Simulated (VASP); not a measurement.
# Ge3B2C3 (R3m) in VASP: single point with PBE

Aim: the single point of Ge3B2C3 with PBE.

Program: VASP 6.6.1. These are calculated values, not measurements. Logs are shortened: lines on timing, memory, paths and dates and some standing lists are left out, and cuts for length are marked.

## 1. The crystal as given

Symmetry: R3m, No. 160, trigonal system. The conventional cell has a = 6.230 Å, b = 6.230 Å, c = 7.965 Å, α = 90.00°, β = 90.00°, γ = 120.00°. Ge (site symmetry m) has 3 C at 1.98 to 2.01 Å and 1 B at 2.09 Å as nearest neighbours. Around B (site symmetry 3m) lie 3 C at 1.71 Å and 1 B at 1.76 Å. Around B (site symmetry 3m) lie 1 B at 1.76 Å. Around C (site symmetry m) lie 1 B at 1.71 Å.

The cell was built by a generator and needn't be a form met in nature.

## 2. Single point, PBE

Contents of INCAR:

```
  PREC = Normal
  ENCUT = 520
  EDIFF = 1E-5
  ISMEAR = 0
  SIGMA = 0.15
  LREAL = Auto
  LASPH = True
  NELM = 80
  ALGO = Fast
  ISIF = 2
  LWAVE = False
  LCHARG = False
  GGA = PE
  NBANDS = 40
```

Contents of KPOINTS:

```
Automatic mesh
0
Gamma
  5 5 5
```

Contents of POSCAR:

```
Ge3B2C3
1.0
    3.1149790000      1.7984340000      2.6551400000
   -3.1149790000      1.7984340000      2.6551400000
    0.0000000000     -3.5968680000      2.6551400000
Ge B C
3 2 3
Direct
    0.9960200000      0.4892770000      0.4892770000
    0.4892770000      0.9960200000      0.4892770000
    0.4892770000      0.4892770000      0.9960200000
    0.0074180000      0.0074180000      0.0074180000
    0.7862130000      0.7862130000      0.7862130000
    0.2272330000      0.2272330000      0.7777250000
    0.2272330000      0.7777250000      0.2272330000
    0.7777250000      0.2272330000      0.2272330000
```

Potentials or basis: VASP PAW PBE potentials, release 64 (Ge_d, B, C).

The run is started by

```console
$ cat potpaw_PBE.64/Ge_d/POTCAR potpaw_PBE.64/B/POTCAR potpaw_PBE.64/C/POTCAR > POTCAR
$ mpirun -np 1 vasp_std > vasp.out
```

OUTCAR:

```text
PREC = Normal
   ENCUT = 520
   EDIFF = 1E-5
   ISMEAR = 0
   LREAL = Auto
   LASPH = True
   NELM = 80
   ISIF = 2
   GGA = PE

 ion  position               nearest neighbor table
   1  0.996  0.489  0.489-   8 1.98   6 2.01   7 2.01   5 2.09
   2  0.489  0.996  0.489-   7 1.98   6 2.01   8 2.01   5 2.09
   3  0.489  0.489  0.996-   6 1.98   7 2.01   8 2.01   5 2.09
   4  0.007  0.007  0.007-   7 1.71   8 1.71   6 1.71   5 1.76
   5  0.786  0.786  0.786-   4 1.76   2 2.09   1 2.09   3 2.09
   6  0.227  0.227  0.778-   4 1.71   3 1.98   1 2.01   2 2.01
   7  0.227  0.778  0.227-   4 1.71   2 1.98   3 2.01   1 2.01
   8  0.778  0.227  0.227-   4 1.71   1 1.98   3 2.01   2 2.01

  LATTYP: Found a trigonal (rhomboedric) cell.
 ALAT       =     4.4707077548
 COS(alpha) =     0.0290705007

  Lattice vectors:

 A1 = (   3.1149790000,   1.7984340000,   2.6551400000)
 A2 = (  -3.1149790000,   1.7984340000,   2.6551400000)
 A3 = (   0.0000000000,  -3.5968680000,   2.6551400000)

Analysis of symmetry for initial positions (statically):
=====================================================================
 Subroutine PRICEL returns:
 Original cell was already a primitive cell.

 Routine SETGRP: Setting up the symmetry group for a
 trigonal (rhombohedral) supercell.

 Subroutine GETGRP returns: Found  6 space group operations
 (whereof  6 operations were pure point group operations)
 out of a pool of 12 trial point group operations.

The static configuration has the point symmetry C_3v.

Analysis of symmetry for dynamics (positions and initial velocities):
=====================================================================
 Subroutine PRICEL returns:
 Original cell was already a primitive cell.

 Routine SETGRP: Setting up the symmetry group for a
 trigonal (rhombohedral) supercell.

 Subroutine GETGRP returns: Found  6 space group operations
 (whereof  6 operations were pure point group operations)
 out of a pool of 12 trial point group operations.

The dynamic configuration has the point symmetry C_3v.

 Subroutine INISYM returns: Found  6 space group operations
 (whereof  6 operations are pure point group operations),
 and found     1 'primitive' translations

----------------------------------------------------------------------------------------

                                     Primitive cell

  volume of cell :      89.2459

  direct lattice vectors                    reciprocal lattice vectors
     3.114979000  1.798434000  2.655140000     0.160514726  0.092673218  0.125542658
    -3.114979000  1.798434000  2.655140000    -0.160514726  0.092673218  0.125542658
     0.000000000 -3.596868000  2.655140000     0.000000000 -0.185346437  0.125542658

  length of vectors
     4.470707712  4.470707712  4.470707755     0.223862149  0.223862149  0.223862146

  position of ions in fractional coordinates (direct lattice)
     0.996020000  0.489277000  0.489277000
     0.489277000  0.996020000  0.489277000
     0.489277000  0.489277000  0.996020000
     0.007418000  0.007418000  0.007418000
     0.786213000  0.786213000  0.786213000
     0.227233000  0.227233000  0.777725000
     0.227233000  0.777725000  0.227233000
     0.777725000  0.227233000  0.227233000

  ion indices of the primitive-cell ions
   primitive index   ion index
                 1           1
                 2           2
                 3           3
                 4           4
                 5           5
                 6           6
                 7           7
                 8           8

----------------------------------------------------------------------------------------

 KPOINTS: Automatic mesh

Automatic generation of k-mesh.
 Grid dimensions read from file:
 generate k-points for:    5    5    5

 Generating k-lattice:

  Cartesian coordinates                     Fractional coordinates (reciprocal lattice)
     0.032102945  0.018534644  0.025108532     0.200000000  0.000000000  0.000000000
    -0.032102945  0.018534644  0.025108532     0.000000000  0.200000000  0.000000000
     0.000000000 -0.037069287  0.025108532     0.000000000  0.000000000  0.200000000

  Length of vectors
     0.044772430  0.044772430  0.044772429

  Shift w.r.t. Gamma in fractional coordinates (k-lattice)
     0.000000000  0.000000000  0.000000000

 Subroutine IBZKPT returns following result:
 ===========================================

 Found     19 irreducible k-points:

 Following reciprocal coordinates:
            Coordinates               Weight
  0.000000  0.000000  0.000000      1.000000
  0.200000  0.000000  0.000000      6.000000
  0.400000  0.000000  0.000000      6.000000
  0.200000  0.200000 -0.000000      6.000000
  0.400000  0.200000 -0.000000     12.000000
 -0.400000  0.200000  0.000000     12.000000
[... 11 lines left out ...]
  0.400000  0.400000  0.400000      2.000000
 -0.400000  0.400000  0.400000      6.000000
   k-points           NKPTS =     19   k-points in BZ     NKDIM =     19   number of bands    NBANDS=     40
   number of dos      NEDOS =    301   number of ions     NIONS =      8
   total plane-waves  NPLWV =  21952
   dimension x,y,z NGX =    28 NGY =   28 NGZ =   28
   dimension x,y,z NGXF=    56 NGYF=   56 NGZF=   56
   ions per type =               3   2   3
   NGX,Y,Z   is equivalent  to a cutoff of  10.41, 10.41, 10.41 a.u.
   NGXF,Y,Z  is equivalent  to a cutoff of  20.82, 20.82, 20.82 a.u.
 SYSTEM =  unknown system
   PREC   = normal    normal or accurate (medium, high low for compatibility)
   ISTART =      0    job   : 0-new  1-cont  2-samecut
   ICHARG =      2    charge: 1-file 2-atom 10-const
   ISPIN  =      1    spin polarized calculation?
   LNONCOLLINEAR =      F non collinear calculations
   LSORBIT =      F    spin-orbit coupling
   LASPH  =      T    aspherical Exc in radial PAW
   ENCUT  =  520.0 eV  38.22 Ry    6.18 a.u.   8.31  8.31  8.31*2*pi/ulx,y,z
   NELM   =     80;   NELMIN=  2; NELMDL= -5     # of ELM steps
   EDIFF  = 0.1E-04   stopping-criterion for ELM
   LREAL  =      T    real-space projection
   EDIFFG = 0.1E-03   stopping-criterion for IOM
   NSW    =      0    number of steps for IOM
   IBRION =     -1    ionic relax: 0-MD 1-quasi-New 2-CG
   NFREE  =      0    steps in history (QN), initial steepest desc. (CG)
   ISIF   =      2    stress and relaxation
   ISYM   =      2    0-nonsym 1-usesym 2-fastsym
   POTIM  = 0.5000    time-step for ionic-motion
   TEBEG  =    0.0;   TEEND  =   0.0 temperature during run
   PSTRESS=    0.0 pullay stress
   NELECT =      60.0000    total number of electrons
   NUPDOWN=      -1.0000    fix difference up-down
   EMIN   =  10.00;   EMAX   =-10.00  energy-range for DOS
   EFERMI =   0.00;   METHOD = LEGACY
   ISMEAR =     0;   SIGMA  =   0.15  broadening in eV -4-tet -1-fermi 0-gaus
   EFERMI_NEDOS =   21; number of points for ismear=-14 and -15
   IALGO  =     68    algorithm
   IMIX   =      4    mixing-type and parameters
     AMIX     =   0.40;   BMIX     =  1.00
     AMIX_MAG =   1.60;   BMIX_MAG =  1.00
  volume/ion in A,a.u.               =      11.16        75.28
  Fermi-wavevector in a.u.,A,eV,Ry     =   1.434154  2.710158 27.984435  2.056798
  Thomas-Fermi vector in A             =   2.553594
   LORBIT       =      0    0 simple, 1 ext, 2 COOP (PROOUT), +10 PAW based schemes
   GGA     = PE    functional components
   LHFCALC =     F    Hartree Fock is set to
   AEXX    =    0.0000 exact exchange contribution
   IVDW    =     0    specifies the selected vdW correction
   LEPSILON=     F    determine dielectric tensor
   LRPA    =     F    only Hartree local field effects (RPA)
 non-spin polarized calculation
 RMM-DIIS sequential band-by-band and
 Gauss-broadening in eV      SIGMA  =   0.15
  energy-cutoff  :      520.00
  volume of cell :       89.25
 maximum number of plane-waves:      2427
   NGX = 17   NGY = 17   NGZ = 17

 number of electron      59.9999979 magnetization

 Free energy of the ion-electron system (eV)
  ---------------------------------------------------
  ext. energy  EPLUGINS =         0.00000000
  ---------------------------------------------------
  free energy    TOTEN  =       -49.84890987 eV

  energy without entropy =      -49.80454514  energy(sigma->0) =      -49.82672751

 E-fermi :   6.3535     XC(G=0): -11.5741

 val. band max:        6.3161325820   @ k =  -0.2000   0.4000   0.2000
 cond. band min:       6.3726986822   @ k =  -0.4000   0.4000   0.0000
 fundamental gap:      0.0565661001
 Fermi energy:         6.3534983448

 k-point     1 :       0.0000    0.0000    0.0000
  band No.  band energies     occupation
      1     -17.8793      2.00000
      2     -17.8793      2.00000
      3     -17.8768      2.00000
      4     -17.8243      2.00000
      5     -17.7828      2.00000
      6     -17.7828      2.00000
[... 32 lines left out ...]
     39      12.9884      0.00000
     40      13.0869      0.00000

 k-point     2 :       0.2000    0.0000    0.0000
  band No.  band energies     occupation
      1     -17.8774      2.00000
      2     -17.8695      2.00000
      3     -17.8675      2.00000
      4     -17.8189      2.00000
      5     -17.7883      2.00000
      6     -17.7838      2.00000
[... 32 lines left out ...]
     39      12.7775      0.00000
     40      13.9457      0.00000

 k-point     3 :       0.4000    0.0000    0.0000
  band No.  band energies     occupation
      1     -17.8747      2.00000
      2     -17.8466      2.00000
      3     -17.8433      2.00000
      4     -17.8095      2.00000
      5     -17.8035      2.00000
      6     -17.7938      2.00000
[... 32 lines left out ...]
     39      14.4135      0.00000
     40      15.3951      0.00000

 k-point     4 :       0.2000    0.2000   -0.0000
  band No.  band energies     occupation
      1     -17.8704      2.00000
      2     -17.8660      2.00000
      3     -17.8640      2.00000
      4     -17.8135      2.00000
      5     -17.7888      2.00000
      6     -17.7861      2.00000
[... 32 lines left out ...]
     39      13.3754      0.00000
     40      13.4962      0.00000
[... 557 lines left out ...]
     39      13.9063      0.00000
     40      14.1766      0.00000

 k-point    18 :       0.4000    0.4000    0.4000
  band No.  band energies     occupation
      1     -17.8504      2.00000
      2     -17.8498      2.00000
      3     -17.8498      2.00000
      4     -17.8083      2.00000
      5     -17.8081      2.00000
      6     -17.8081      2.00000
[... 32 lines left out ...]
     39      14.2713      0.00000
     40      14.3333      0.00000

 k-point    19 :      -0.4000    0.4000    0.4000
  band No.  band energies     occupation
      1     -17.8517      2.00000
      2     -17.8448      2.00000
      3     -17.8423      2.00000
      4     -17.8153      2.00000
      5     -17.8084      2.00000
      6     -17.8077      2.00000
[... 32 lines left out ...]
     39      13.8727      0.00000
     40      14.1262      0.00000

------------------------ aborting loop because EDIFF is reached ----------------------------------------

  FORCE on cell =-STRESS in cart. coord.  units (eV):
  Direction    XX          YY          ZZ          XY          YZ          ZX
  --------------------------------------------------------------------------------------
  -------------------------------------------------------------------------------------
  Total        0.0762099      0.0762099     -0.1189556      0.0000000      0.0000000      0.0000000
  in kB        1.3681502      1.3681503     -2.1355375      0.0000000      0.0000000      0.0000000
  external PRESSURE =       0.2002543 kB  Pullay stress =       0.0000000 kB

 VOLUME and BASIS-vectors are now :
 -----------------------------------------------------------------------------
  energy-cutoff  :      520.00
  volume of cell :       89.25
      direct lattice vectors                 reciprocal lattice vectors
     3.114979000  1.798434000  2.655140000     0.160514726  0.092673218  0.125542658
    -3.114979000  1.798434000  2.655140000    -0.160514726  0.092673218  0.125542658
     0.000000000 -3.596868000  2.655140000     0.000000000 -0.185346437  0.125542658

 POSITION                                       TOTAL-FORCE (eV/Angst)
 -----------------------------------------------------------------------------------
      1.57849      0.91134      5.24277         0.003125      0.001804      0.001529
     -1.57849      0.91134      5.24277        -0.003125      0.001804      0.001529
      0.00000     -1.82269      5.24277         0.000000     -0.003608      0.001529
      0.00000      0.00000      0.05909         0.000000     -0.000000      0.017194
      0.00000      0.00000      6.26252         0.000000     -0.000000     -0.009908
      0.00000     -1.98005      3.27164         0.000000     -0.020532     -0.003957
     -1.71477      0.99002      3.27164        -0.017781      0.010266     -0.003957
      1.71477      0.99002      3.27164         0.017781      0.010266     -0.003957
 -----------------------------------------------------------------------------------
    total drift:                               -0.000000     -0.000004     -0.006320

  FREE ENERGIE OF THE ION-ELECTRON SYSTEM (eV)
  ---------------------------------------------------
  free  energy   TOTEN  =       -49.8489098674 eV

  energy  without entropy=      -49.8045451444  energy(sigma->0) =      -49.82672751
```

Wall time 23 s (1 thread of Intel Xeon 6975P-C (Granite Rapids), shared host); peak memory 0.18 GiB.

Results:

| Quantity | Value |
| --- | --- |
| Free energy | -49.8489 eV |
| Pressure | 0.0 GPa |
| Largest force | 0.021 eV/Å |
| Band gap on the k mesh | none (metal or under the smearing width) |

Forces in eV/Å, atoms in the order of the input:
```
Ge   0.003  0.002  0.002
Ge  -0.003  0.002  0.002
Ge   0.000 -0.004  0.002
B    0.000  0.000  0.017
B    0.000  0.000 -0.010
C    0.000 -0.021 -0.004
C   -0.018  0.010 -0.004
C    0.018  0.010 -0.004
```

Stress tensor (GPa, compression positive):
```
 0.14  0.00  0.00
 0.00  0.14  0.00
 0.00  0.00 -0.21
```

The «fundamental gap» in VASP's log is the distance between the sampled levels on either side of the Fermi energy, which even a metal has on a finite mesh.

Checking the settings:

There is a warning in the output of the VASP run above:

```
You have a (more or less) 'small supercell' and for smaller cells
it is recommended to use the reciprocal-space projection scheme!
The real-space optimization is not efficient for small cells and it
is also less accurate ...
Therefore, set LREAL=.FALSE. in the INCAR file.
```

LREAL = Auto evaluates the projectors on a real-space grid. That approximation is meant to save time in large cells, and LREAL = .FALSE. avoids its error.

So the calculation was run again with this line in the INCAR, and nothing else changed:

```
LREAL = .FALSE.
```

The warning no longer appears.

|  | first run | second run |
| --- | --- | --- |
| energy per atom, σ → 0 (eV) | -6.2283 | -6.2279 |
| pressure (GPa) | 0.02 | 0.02 |
| largest force on an atom (eV/Å) | 0.021 | 0.024 |

Here the changes are small in absolute terms, which could only be known by checking.

Both runs used VASP 6.6.1, the later one in a build with local bug fixes. The second took 27 s on one core of an Intel Xeon 6975P-C, on a shared host.
